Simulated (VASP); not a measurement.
The system is AlGa2.

```
CELL_PARAMETERS angstrom
3.01443 0.00000 0.00000
-1.50722 2.61057 0.00000
0.00000 0.00000 13.83157
ATOMIC_POSITIONS crystal
Al 0.00000 0.00000 0.00000
Al 0.00000 0.00000 0.50000
Ga 0.33333 0.66667 0.84299
Ga 0.33333 0.66667 0.65701
Ga 0.66667 0.33333 0.15701
Ga 0.66667 0.33333 0.34299
```

The cell was generated, and may not be a known phase.

| Item | Value |
| --- | --- |
| Program | VASP 6.6.1 |
| Task | relaxation of cell and atoms |
| Functional | PBE |
| Potentials or basis | VASP PAW PBE potentials, release 64 (Al, Ga_d) |
| Cutoff | 600 eV |
| k mesh | 6 × 6 × 2 |
| Occupations | gaussian, width 0.1 eV |
| Spin | no spin polarisation |

At the start: pressure 0.0 GPa; volume 18.14 Å³/atom.

Problem. How do energy, volume and symmetry change on relaxing?

Solution. Over 7 steps the energy falls by 8.0 meV/atom and the volume is 18.05 Å³/atom (-0.5 %); space group P6_3/mmc (No. 194, to 0.1 Å) before and after.

The path:
| step | energy change (eV) | largest force (eV/Å) | pressure (GPa) | volume (Å³) |
| --- | --- | --- | --- | --- |
| 1 | 0.0000 | 0.0261 | 0.02 | 108.85 |
| 2 | -0.0344 | 0.0278 | -0.14 | 108.86 |
| 3 | -0.0331 | 0.0480 | -0.24 | 108.80 |
| 4 | -0.0475 | 0.0444 | -0.24 | 108.84 |
| 5 | -0.0475 | 0.0471 | -0.29 | 108.84 |
| 6 | -0.0476 | 0.0451 | -0.28 | 108.84 |
| 7 | -0.0483 | 0.0145 | 0.00 | 108.27 |

Final structure:
```
CELL_PARAMETERS angstrom
2.96637 0.00000 0.00000
-1.48318 2.56895 0.00000
0.00000 0.00000 14.20808
ATOMIC_POSITIONS crystal
Al 0.00000 0.00000 0.00000
Al 0.00000 0.00000 0.50000
Ga 0.33333 0.66667 0.84301
Ga 0.33333 0.66667 0.65699
Ga 0.66667 0.33333 0.15699
Ga 0.66667 0.33333 0.34301
```

Caveat: the k points lie up to 0.41 Å⁻¹ apart in the final cell; the highest band isn't always empty, so the run may have too few bands.

The PBE cell relaxation behind this (6 atoms in its input) took 3 min of wall time on one MPI rank of Intel Xeon 6975P-C (Granite Rapids). The command was `mpirun -np 1 vasp_std > vasp.out`. The host was shared with other jobs.

A closer look at the VASP input:

The output of the VASP run above holds a warning:

```
Your highest band is occupied at some k-points! Unless you are
performing a calculation for an insulator or semiconductor, without
unoccupied bands, you have included TOO FEW BANDS!! Please increase
the parameter NBANDS in file INCAR to ensure that the highest band
is unoccupied at all k-points. It is always recommended to include
a few unoccupied bands to accelerate the convergence of
molecular-dynamics runs (even for insulators or semiconductors),
since the presence of unoccupied bands improves wavefunction
prediction and helps to suppress 'band-crossings'.
```

With 34 bands the highest one wasn't always empty. A run without an empty band can't tell whether further states should be occupied, and if they should, its results are off.

The run was repeated with this line in the INCAR, and nothing else changed:

```
NBANDS = 48
```

The warning no longer appears.

|  | first run | second run |
| --- | --- | --- |
| relaxed volume per atom (Å³) | 18.05 | 18.05 |
| relaxed length of the first cell vector (Å) | 2.966 | 2.966 |
| relaxed length of the third cell vector (Å) | 14.208 | 14.214 |

Here the values hardly move, which could only be known by checking.

Both runs used VASP 6.6.1, the later one in a build with local bug fixes. The second took 192 s on one core of an Intel Xeon 6975P-C, on a shared host.
